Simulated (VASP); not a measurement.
# Vibrations of BiTeBr: a test of the settings, part 2 of 3

Aim: test the modes of BiTeBr against the numerical settings. The starting structure is a computed structure from the Materials Project.

VASP 6.6.1.

**2. Reference modes (continued)**

Level of this step: LDA; plane waves and PAW (Bi_d, Te, Br) (VASP).

From OUTCAR (step 2):

```text
ion  position               nearest neighbor table
   1  0.000  0.000  0.007-   2 3.00   2 3.00   2 3.00   3 3.07   3 3.07   3 3.07
   2  0.333  0.667  0.281-   1 3.00   1 3.00   1 3.00
   3  0.667  0.333  0.712-   1 3.07   1 3.07   1 3.07

  LATTYP: Found a hexagonal cell.
 ALAT       =     4.2332381211
 C/A-ratio  =     1.4895965548

 Subroutine GETGRP returns: Found  6 space group operations
 (whereof  6 operations were pure point group operations)

The static configuration has the point symmetry C_3v.

 Found     24 irreducible k-points:

   k-points           NKPTS =     24   k-points in BZ     NKDIM =     24   number of bands    NBANDS=     20

   dimension x,y,z NGX =    30 NGY =   30 NGZ =   48
   dimension x,y,z NGXF=    60 NGYF=   60 NGZF=   96

   ENCUT  =  450.0 eV  33.07 Ry    5.75 a.u.   7.32  7.32 10.91*2*pi/ulx,y,z

   NELECT =      28.0000    total number of electrons

 k-points in reciprocal lattice and weights: Automatic mesh
   0.00000000  0.00000000  0.00000000       0.007
   0.16666667  0.00000000  0.00000000       0.042
   0.33333333  0.00000000  0.00000000       0.042
   0.50000000  0.00000000  0.00000000       0.021
   0.16666667  0.16666667  0.00000000       0.042
   0.33333333  0.16666667  0.00000000       0.083
   0.33333333  0.33333333  0.00000000       0.014
   0.00000000  0.00000000  0.25000000       0.014
   0.16666667  0.00000000  0.25000000       0.042
[...]
0.33333333  0.16666667  0.50000000       0.083
   0.33333333  0.33333333  0.50000000       0.014

 average (electrostatic) potential at core
       1-106.5887       2 -90.3329       3 -66.9634

  Total        0.0060676      0.0060676      0.0076201     -0.0000000      0.0000000      0.0000000
  in kB        0.0993363      0.0993363      0.1247545     -0.0000000      0.0000000      0.0000000
  external PRESSURE =       0.1078090 kB  Pullay stress =       0.0000000 kB

  energy-cutoff  :      450.00
  volume of cell :       97.86
      direct lattice vectors                 reciprocal lattice vectors
     4.233238121  0.000000000  0.000000000     0.236225785  0.136385021  0.000000000
    -2.116619061  3.666091753  0.000000000     0.000000000  0.272770042  0.000000000
     0.000000000  0.000000000  6.305816921     0.000000000  0.000000000  0.158583735

 POSITION                                       TOTAL-FORCE (eV/Angst)
 -----------------------------------------------------------------------------------
      0.00000      0.00000      0.04135        -0.000000      0.000000     -0.001037
     -0.00000      2.44406      1.77446        -0.000000     -0.000000      0.000996
      2.11662      1.22203      4.49000         0.000000      0.000000      0.000041
 -----------------------------------------------------------------------------------
    total drift:                                0.000000      0.000000      0.000329

 MACROSCOPIC STATIC DIELECTRIC TENSOR (including local field effects in DFT)
 ------------------------------------------------------
          13.992797    -0.000000    -0.000000
          -0.000000    13.992797     0.000000
           0.000000    -0.000000     9.908381
 ------------------------------------------------------

 PIEZOELECTRIC TENSOR (including local field effects)  for field in x, y, z        (C/m^2)
          XX          YY          ZZ          XY          YZ          ZX
  --------------------------------------------------------------------------------
  x     0.00000    -0.00000     0.00000    -0.05086    -0.00000     0.14293
  y    -0.05086     0.05086     0.00000    -0.00000     0.14293    -0.00000
  z     0.02245     0.02245     0.11253    -0.00000     0.00000    -0.00000

 BORN EFFECTIVE CHARGES (including local field effects) (in |e|, cummulative output)
 ---------------------------------------------------------------------------------
 ion    1
    1     5.06440    -0.00000     0.00000
    2    -0.00000     5.06440    -0.00000
    3    -0.00000     0.00000     1.74366
 ion    2
    1    -2.03384     0.00000    -0.00000
    2     0.00000    -2.03384     0.00000
    3     0.00000    -0.00000     0.35335
 ion    3
    1    -3.03056     0.00000    -0.00000
    2     0.00000    -3.03056     0.00000
    3    -0.00000     0.00000    -2.09700

 Eigenvectors and eigenvalues of the dynamical matrix
 ----------------------------------------------------

   1 f  =    4.813414 THz    30.243575 2PiTHz  160.558223 cm-1    19.906674 meV
             X         Y         Z           dx          dy          dz
      0.000000  0.000000  0.041355    -0.000000   -0.000000   -0.658940
     -0.000000  2.444061  1.774465     0.000000    0.000000    0.740782
      2.116619  1.222031  4.489997    -0.000000    0.000000    0.130535

   2 f  =    3.524606 THz    22.145751 2PiTHz  117.568191 cm-1    14.576591 meV
             X         Y         Z           dx          dy          dz
      0.000000  0.000000  0.041355    -0.152435    0.413997    0.000000
     -0.000000  2.444061  1.774465     0.287749   -0.781498    0.000000
      2.116619  1.222031  4.489997    -0.115548    0.313816   -0.000000

   3 f  =    3.524606 THz    22.145751 2PiTHz  117.568191 cm-1    14.576591 meV
             X         Y         Z           dx          dy          dz
      0.000000  0.000000  0.041355    -0.413997   -0.152435    0.000000
     -0.000000  2.444061  1.774465     0.781498    0.287749   -0.000000
      2.116619  1.222031  4.489997    -0.313816   -0.115548   -0.000000

   4 f  =    3.324456 THz    20.888171 2PiTHz  110.891905 cm-1    13.748838 meV
             X         Y         Z           dx          dy          dz
      0.000000  0.000000  0.041355     0.000000   -0.000000    0.251961
     -0.000000  2.444061  1.774465    -0.000000    0.000000    0.380888
      2.116619  1.222031  4.489997    -0.000000    0.000000   -0.889629

   5 f  =    2.320362 THz    14.579265 2PiTHz   77.398949 cm-1     9.596242 meV
             X         Y         Z           dx          dy          dz
      0.000000  0.000000  0.041355     0.188117   -0.510923    0.000000
     -0.000000  2.444061  1.774465    -0.016533    0.044903   -0.000000
      2.116619  1.222031  4.489997    -0.289342    0.785851    0.000000

   6 f  =    2.320362 THz    14.579265 2PiTHz   77.398949 cm-1     9.596242 meV
             X         Y         Z           dx          dy          dz
      0.000000  0.000000  0.041355    -0.510923   -0.188117    0.000000
     -0.000000  2.444061  1.774465     0.044903    0.016533    0.000000
      2.116619  1.222031  4.489997     0.785851    0.289342    0.000000

   7 f/i=    0.002441 THz     0.015334 2PiTHz    0.081408 cm-1     0.010093 meV
             X         Y         Z           dx          dy          dz
      0.000000  0.000000  0.041355     0.000000   -0.000000   -0.708741
     -0.000000  2.444061  1.774465     0.000000   -0.000000   -0.553323
      2.116619  1.222031  4.489997     0.000000   -0.000000   -0.437630

   8 f/i=    0.019000 THz     0.119378 2PiTHz    0.633760 cm-1     0.078576 meV
             X         Y         Z           dx          dy          dz
      0.000000  0.000000  0.041355    -0.670592   -0.243405    0.000000
     -0.000000  2.444061  1.774465    -0.518424   -0.188173    0.000000
      2.116619  1.222031  4.489997    -0.406365   -0.147498    0.000000

   9 f/i=    0.019000 THz     0.119378 2PiTHz    0.633760 cm-1     0.078576 meV
             X         Y         Z           dx          dy          dz
      0.000000  0.000000  0.041355    -0.243405    0.670592   -0.000000
     -0.000000  2.444061  1.774465    -0.188173    0.518424   -0.000000
      2.116619  1.222031  4.489997    -0.147498    0.406365   -0.000000

 MACROSCOPIC STATIC DIELECTRIC TENSOR IONIC CONTRIBUTION
 ------------------------------------------------------
          21.066315    -0.000000    -0.000000
          -0.000000    21.066315    -0.000000
          -0.000000    -0.000000     2.724559
 ------------------------------------------------------

 ELASTIC MODULI CONTR FROM IONIC RELAXATION (kBar)
 Direction    XX          YY          ZZ          XY          YZ          ZX
 --------------------------------------------------------------------------------
 XX        -245.4130    -75.0879   -248.2377      0.0000    163.2566     -0.0000
 YY         -75.0879   -245.4130   -248.2377      0.0000   -163.2566      0.0000
 ZZ        -248.2377   -248.2377   -385.0129      0.0000     -0.0000      0.0000
 XY           0.0000      0.0000      0.0000    -85.1625      0.0000    161.8937
 YZ         163.2566   -163.2566     -0.0000      0.0000   -316.3026      0.0000
 ZX          -0.0000      0.0000      0.0000    161.8937      0.0000   -312.5824
 --------------------------------------------------------------------------------

 PIEZOELECTRIC TENSOR IONIC CONTR  for field in x, y, z        (C/m^2)
          XX          YY          ZZ          XY          YZ          ZX
  --------------------------------------------------------------------------------
  x    -0.00000     0.00000     0.00000     0.18077     0.00000    -0.04682
  y     0.18077    -0.18077    -0.00000     0.00000    -0.09954     0.00000
  z    -0.41980    -0.41980    -0.62526     0.00000     0.00000     0.00000
```

Energies printed during the response cycles are not total energies of the cell.

Reference: the zone-centre modes are A1 (2) 160.6, E (2) 117.6, A1 (1) 110.9, E (1) 77.4 cm⁻¹.

**3. Modes with a 3×3×2 mesh**

Against step 2 the input has a 3×3×2 mesh.

File INCAR:

```
SYSTEM = BiTeBr
PREC = Accurate
ENCUT = 450
EDIFF = 1E-08
NELM = 100
ISMEAR = 0
SIGMA = 0.03
LREAL = .FALSE.
ALGO = Normal
GGA = CA
NBANDS = 20
LORBIT = 11
LWAVE = .FALSE.
LCHARG = .FALSE.
KPAR = 2
IBRION = 8
LEPSILON = .TRUE.
ISIF = 2
```

File POSCAR:

```
BiTeBr
1.0
    4.2332381211      0.0000000000      0.0000000000
   -2.1166190606      3.6660917532      0.0000000000
    0.0000000000      0.0000000000      6.3058169207
Bi Te Br
1 1 1
Direct
    0.0000000000      0.0000000000      0.0065582121
    0.3333333333      0.6666666667      0.2814012277
    0.6666666667      0.3333333333      0.7120405602
```

File KPOINTS:

```
Automatic mesh
0
Gamma
3 3 2
0 0 0
```

Potentials, in the order of the species: Bi_d, Te and Br (LDA family, release 64).

Command:

```sh
> mpirun -np 2 vasp_std
```

The program printed:

```text
[... set-up lines as in an earlier step ...]
 entering main loop
       N       E                     dE             d eps       ncg     rms          rms(c)
DAV:   1     0.223221304225E+03    0.22322E+03   -0.11663E+04   240   0.119E+03
DAV:   2     0.799291504496E+01   -0.21523E+03   -0.20882E+03   272   0.311E+02
DAV:   3    -0.114261940022E+02   -0.19419E+02   -0.19110E+02   304   0.104E+02
DAV:   4    -0.120075759877E+02   -0.58138E+00   -0.58031E+00   280   0.212E+01
[...]
DAV:  12    -0.117520348750E+02    0.29100E-06   -0.28541E-06   328   0.110E-02    0.569E-03
DAV:  13    -0.117520348438E+02    0.31283E-07   -0.75057E-07   268   0.577E-03    0.239E-03
DAV:  14    -0.117520348438E+02   -0.89585E-10   -0.57411E-08   292   0.150E-03
   1 F= -.11752035E+02 E0= -.11752035E+02  d E =-.865512E-16
 Linear response reoptimize wavefunctions to high precision
DAV:   1    -0.117520348467E+02   -0.28585E-08   -0.88990E-09   252   0.551E-04
DAV:   2    -0.117520348467E+02   -0.40927E-10   -0.66299E-10   156   0.185E-04
 Linear response G [H, r] |phi>, progress :
  Direction:   1
[...]
RMM:  91    -0.139562322597E+00    0.60128E-08    0.19838E-07   578   0.134E-04    0.255E-07
 first order change of Fermi-energy  -0.27504E-01
 force on displaced ion       3 direction 1 :  -1.584   0.000   0.000
 Born effective charge ion    3 direction 1 :  -3.624  -0.000  -0.000
 Linear response progress:
  Degree of freedom:   6/  6
       N       E                     dE             d eps       ncg     rms          rms(c)
RMM:   1    -0.156067264280E+00   -0.15607E+00    0.11598E-01   489   0.158E+00
RMM:   2    -0.155218699934E+00    0.84856E-03   -0.16586E-03   422   0.305E-01    0.821E-02
RMM:   3    -0.155411233843E+00   -0.19253E-03   -0.29614E-04   456   0.100E-01    0.486E-02
RMM:   4    -0.155539339048E+00   -0.12811E-03   -0.61771E-05   440   0.442E-02    0.259E-02
[...]
RMM:  14    -0.155584937625E+00   -0.14341E-07    0.14162E-07   365   0.842E-05    0.375E-07
RMM:  15    -0.155584930699E+00    0.69268E-08    0.13306E-07   281   0.837E-05    0.137E-07
RMM:  16    -0.155584936051E+00   -0.53520E-08    0.15379E-07   276   0.836E-05    0.625E-08
 first order change of Fermi-energy  -0.22452E+00
 force on displaced ion       3 direction 3 :   0.000  -0.000  -3.016
 Born effective charge ion    3 direction 3 :   0.000   0.000  -2.020
 Born effective charges drift removed
 Linear response finished
```

It took 2 min on 2 MPI ranks of Intel Xeon 6975P-C (Granite Rapids), shared host; peak memory 0.52 GiB.

OUTCAR, selected parts (step 3):

```text
  Total        0.3693277      0.3693277     -0.0174171     -0.0000000      0.0000000     -0.0000000
  in kB        6.0465149      6.0465149     -0.2851469     -0.0000000      0.0000000     -0.0000000
  external PRESSURE =       3.9359609 kB  Pullay stress =       0.0000000 kB

 POSITION                                       TOTAL-FORCE (eV/Angst)
 -----------------------------------------------------------------------------------
      0.00000      0.00000      0.04135        -0.000000      0.000000      0.175868
     -0.00000      2.44406      1.77446         0.000000     -0.000000     -0.260802
      2.11662      1.22203      4.49000         0.000000     -0.000000      0.084934
 -----------------------------------------------------------------------------------
    total drift:                                0.000000      0.000000      0.000387

 MACROSCOPIC STATIC DIELECTRIC TENSOR (including local field effects in DFT)
 ------------------------------------------------------
          20.872409    -0.000000     0.000000
          -0.000000    20.872409    -0.000000
          -0.000000     0.000000    16.400759
 ------------------------------------------------------

 MACROSCOPIC STATIC DIELECTRIC TENSOR IONIC CONTRIBUTION
 ------------------------------------------------------
          30.019423    -0.000000    -0.000000
          -0.000000    30.019423    -0.000000
          -0.000000    -0.000000     1.758279
 ------------------------------------------------------

[... 1 part as in an earlier step ...]

[... 1 further part left out ...]
```

With a 3×3×2 mesh the modes are A1 (2) 150.5, E (2) 121.8, A1 (1) 112.3, E (1) 73.7 cm⁻¹; the largest shift is -10.1 cm⁻¹, in A1 (2), from the reference.

**4. Modes with a cutoff of 240 eV**

Against step 2 the input has ENCUT = 240.

INCAR, as its differences from that of step 3:

```diff
@@ -2,3 +2,3 @@
 PREC = Accurate
-ENCUT = 450
+ENCUT = 240
 EDIFF = 1E-08
```

POSCAR is that of step 3.

File KPOINTS:

```
Automatic mesh
0
Gamma
6 6 4
0 0 0
```

Command:

```sh
> mpirun -np 2 vasp_std
```

The program printed:

```text
[... set-up lines as in an earlier step ...]
 entering main loop
       N       E                     dE             d eps       ncg     rms          rms(c)
DAV:   1     0.159259203163E+03    0.15926E+03   -0.89702E+03  1024   0.740E+02
DAV:   2    -0.703074129057E+00   -0.15996E+03   -0.15507E+03  1164   0.239E+02
DAV:   3    -0.118979269697E+02   -0.11195E+02   -0.11115E+02  1148   0.737E+01
DAV:   4    -0.121158322594E+02   -0.21791E+00   -0.21778E+00  1148   0.121E+01
[...]
DAV:  12    -0.118496836074E+02    0.80083E-06   -0.33202E-06  1164   0.105E-02    0.794E-03
DAV:  13    -0.118496835359E+02    0.71464E-07   -0.11246E-06  1108   0.641E-03    0.133E-03
DAV:  14    -0.118496835450E+02   -0.90695E-08   -0.57358E-08  1124   0.150E-03
   1 F= -.11849684E+02 E0= -.11849684E+02  d E =-.188460E-19
 Linear response reoptimize wavefunctions to high precision
DAV:   1    -0.118496835486E+02   -0.35825E-08   -0.48555E-09  1020   0.385E-04
DAV:   2    -0.118496835486E+02    0.00000E+00   -0.16411E-10   652   0.102E-04
 Linear response G [H, r] |phi>, progress :
  Direction:   1
[...]
RMM:  12    -0.138261867521E+00    0.35295E-08   -0.10154E-08  6015   0.666E-05    0.135E-06
 first order change of Fermi-energy   0.41394E-04
 force on displaced ion       3 direction 1 :  -1.650  -0.000  -0.000
 Born effective charge ion    3 direction 1 :  -3.034  -0.000  -0.000
 Linear response progress:
  Degree of freedom:   6/  6
       N       E                     dE             d eps       ncg     rms          rms(c)
RMM:   1    -0.155328195957E+00   -0.15533E+00    0.11694E-01  2026   0.160E+00
RMM:   2    -0.154261689499E+00    0.10665E-02   -0.29352E-03  1662   0.297E-01    0.865E-02
RMM:   3    -0.154379362893E+00   -0.11767E-03   -0.30340E-04  1816   0.914E-02    0.549E-02
RMM:   4    -0.154480558719E+00   -0.10120E-03   -0.45923E-05  1721   0.356E-02    0.310E-02
[...]
RMM:  11    -0.154530325887E+00    0.13489E-07    0.24659E-10  1760   0.103E-04    0.716E-06
RMM:  12    -0.154530346896E+00   -0.21009E-07   -0.30240E-08  1986   0.634E-05    0.360E-06
RMM:  13    -0.154530342795E+00    0.41011E-08    0.85815E-09  1827   0.505E-05    0.119E-06
 first order change of Fermi-energy  -0.53150E+00
 force on displaced ion       3 direction 3 :   0.000  -0.000  -3.006
 Born effective charge ion    3 direction 3 :   0.000  -0.000  -2.106
 Born effective charges drift removed
 Linear response finished
```

Elapsed: 88 s, on 2 MPI ranks; peak memory 0.51 GiB; 2.9 min of CPU time.

From OUTCAR (step 4):

```text
  Total       -0.3474362     -0.3474362     -0.3417331      0.0000000      0.0000000      0.0000000
  in kB       -5.6881130     -5.6881130     -5.5947437      0.0000000      0.0000000      0.0000000
  external PRESSURE =      -5.6569899 kB  Pullay stress =       0.0000000 kB

 POSITION                                       TOTAL-FORCE (eV/Angst)
 -----------------------------------------------------------------------------------
      0.00000      0.00000      0.04135         0.000000     -0.000000     -0.001492
     -0.00000      2.44406      1.77446        -0.000000     -0.000000      0.004152
      2.11662      1.22203      4.49000        -0.000000      0.000000     -0.002661
 -----------------------------------------------------------------------------------
    total drift:                                0.000000     -0.000000      0.000735

 MACROSCOPIC STATIC DIELECTRIC TENSOR (including local field effects in DFT)
 ------------------------------------------------------
          13.998132    -0.000000    -0.000000
          -0.000000    13.998132     0.000000
           0.000000     0.000000     9.914568
 ------------------------------------------------------

 MACROSCOPIC STATIC DIELECTRIC TENSOR IONIC CONTRIBUTION
 ------------------------------------------------------
          20.617351    -0.000000     0.000000
          -0.000000    20.617351    -0.000000
           0.000000    -0.000000     2.712684
 ------------------------------------------------------

[... 1 part as in an earlier step ...]

[... 1 further part left out ...]
```

With a cutoff of 240 eV the modes are A1 (2) 160.9, E (2) 117.9, A1 (1) 111.3, E (1) 77.5 cm⁻¹; the largest shift is +0.4 cm⁻¹, in A1 (1), from the reference.

**Correction: too coarse a k mesh for the dielectric tensor**

The dielectric tensor of the phonon run in step 3 comes from a 3×3×2 mesh. It converges far more slowly with the k mesh than the energy does, because the transitions with the least energy weigh most and often lie in a small part of the zone. VASP doesn't warn of that, so only denser meshes can show it.

The rerun has a denser mesh (without the modes, to save time). Changes to INCAR:

```diff
-IBRION = 8
```

KPOINTS:

```
Automatic mesh
0
Gamma
12 12 8
0 0 0
```

VASP rounds the bands to 24 for these ranks. Before and after:

| run | k mesh | ε∞ xx | ε∞ zz | wall time |
| --- | --- | --- | --- | --- |
| first run | 3×3×2 | 20.872 | 16.401 | 2 min |
| the same again | 3×3×2 | 20.872 | 16.401 | 42 s |
| test | 5×5×3 | 13.753 | 9.198 | 36 s |
| test | 6×6×4 | 13.993 | 9.908 | 78 s |
| test | 9×9×6 | 13.820 | 9.251 | 3.1 min |
| rerun | 12×12×8 | 13.855 | 9.162 | 7.7 min |

The last two rows agree within 0.089 in ε∞, so these results are converged in this setting to about that. The first run was on 2 MPI ranks of Intel Xeon 6975P-C (Granite Rapids), shared host. The new runs used another build of VASP 6.6.1, on 16 MPI ranks of AMD EPYC (Zen 3) in a virtual machine, shared host.

The same test was made on these other runs of the study:

| run | quantity | first | rerun | wall time, on various hosts |
| --- | --- | --- | --- | --- |
| LDA phonon run, 6×6×4 mesh, ENCUT 450 eV, rerun on 12×12×8 | ε∞ zz | 9.908 | 9.162 | 5.5 min (2 ranks) → 6.2 min (16 ranks) |
|  | Born charge zz of the first Bi (e) | 1.744 | 1.899 |  |
| LDA phonon run, 6×6×4 mesh, ENCUT 240 eV (step 4), rerun on 12×12×8 | ε∞ xx | 13.998 | 13.859 | 88 s (2 ranks) → 3.4 min (4 ranks) |
|  | ε∞ zz | 9.915 | 9.166 |  |

ε∞ xx goes from 20.872 to 13.855 (-33.6 %) and ε∞ zz goes from 16.401 to 9.162 (-44.1 %). The new values replace the first ones. Whatever else rests on the first run is still printed as it gave it, and may be off too.

[end of part 2 of 3]

[Lines on the potential files, build, host, timing and source positions are cut from VASP's logs without a mark.]

[Logs are printed without paths, hosts, clocks, repeated set-up lines and the standing remarks that a program may print on its own settings, such as how far it seeks lower states.]

[Hosts, paths, dates, database ids (printed as entryN), source tags and the programs' standing remarks are cut or masked in the printed files.]
